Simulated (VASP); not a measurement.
Here is a VASP 6.6.1 calculation.

INCAR

```
SYSTEM = B
PREC = Accurate
ENCUT = 600
EDIFF = 1E-6
ISMEAR = 0
SIGMA = 0.1
LREAL = .FALSE.
LASPH = .TRUE.
NELM = 80
ALGO = Normal
ISIF = 3
LWAVE = .FALSE.
LCHARG = .FALSE.
GGA = PE
IBRION = 2
NSW = 90
EDIFFG = -0.04
```

Contents of KPOINTS:

```
regular mesh
0
G
  6 6 2
  0 0 0
```

Contents of POSCAR:

```
B
1.0
    2.4741264900      0.0000000000      0.0000000000
   -1.2370632500      2.1426563900      0.0000000000
    0.0000000000      0.0000000000      9.6651630600
B
7
Direct
    0.3333333300      0.6666666700      0.7857142900
    0.6666666700      0.3333333300      0.9285714300
    0.3333333300      0.6666666700      0.0714285700
    0.6666666700      0.3333333300      0.2142857100
    0.3333333300      0.6666666700      0.3571428600
    0.0000000000      0.0000000000      0.5000000000
    0.6666666700      0.3333333300      0.6428571400
```

Potentials or basis: VASP PAW PBE potentials, release 64 (B).

Launch:

```console
$ cat potpaw_PBE.64/B/POTCAR > POTCAR
$ mpirun -np 1 vasp_std > vasp.out
```

(1) What does it give for the relaxed volume?

(2) What does it give for the space group after relaxing (to 0.05 Å)?

(3) Predict the relaxed cell.

Answers

(1) 6.57 Å³/atom.

(2) P-3m1 (No. 164).

(3) a = 2.398 Å, b = 2.398 Å, c = 9.231 Å, α = 90.00°, β = 90.00°, γ = 120.00°.

Caveat: the k points lie up to 0.50 Å⁻¹ apart in the final cell.

The PBE cell relaxation behind this (7 atoms in its input) took 1.9 min of wall time on one MPI rank of Intel Xeon 6975P-C. The host was shared with other jobs.

Follow-up:

There is a warning in the output of the VASP run above:

```
Your highest band is occupied at some k-points! Unless you are
performing a calculation for an insulator or semiconductor, without
unoccupied bands, you have included TOO FEW BANDS!! Please increase
the parameter NBANDS in file INCAR to ensure that the highest band
is unoccupied at all k-points. It is always recommended to include
a few unoccupied bands to accelerate the convergence of
molecular-dynamics runs (even for insulators or semiconductors),
since the presence of unoccupied bands improves wavefunction
prediction and helps to suppress 'band-crossings'.
```

With 14 bands the highest one wasn't always empty. A run without an empty band can't tell whether further states should be occupied, and if they should, its results are off.

So the calculation was run again with this line in the INCAR, and nothing else changed:

```
NBANDS = 20
```

The warning no longer appears.

|  | first run | second run |
| --- | --- | --- |
| energy per atom, σ → 0 (eV) | -5.3798 | -5.3828 |
| relaxed volume per atom (Å³) | 6.57 | 6.57 |
| relaxed length of the first cell vector (Å) | 2.398 | 2.396 |
| relaxed length of the third cell vector (Å) | 9.231 | 9.254 |

With the change the energy per atom falls by 0.0030 eV. As far as this setting goes, the second run's values are the better ones. But the second run ends far from its input cell, whose plane waves it kept, so it should be relaxed again from there. The other settings and the input cell are as before, and weren't tested.

Both runs used VASP 6.6.1, the later one in a build with local bug fixes that don't change this comparison. The second took 53 s on one core of an Intel Xeon 6975P-C, on a shared host.
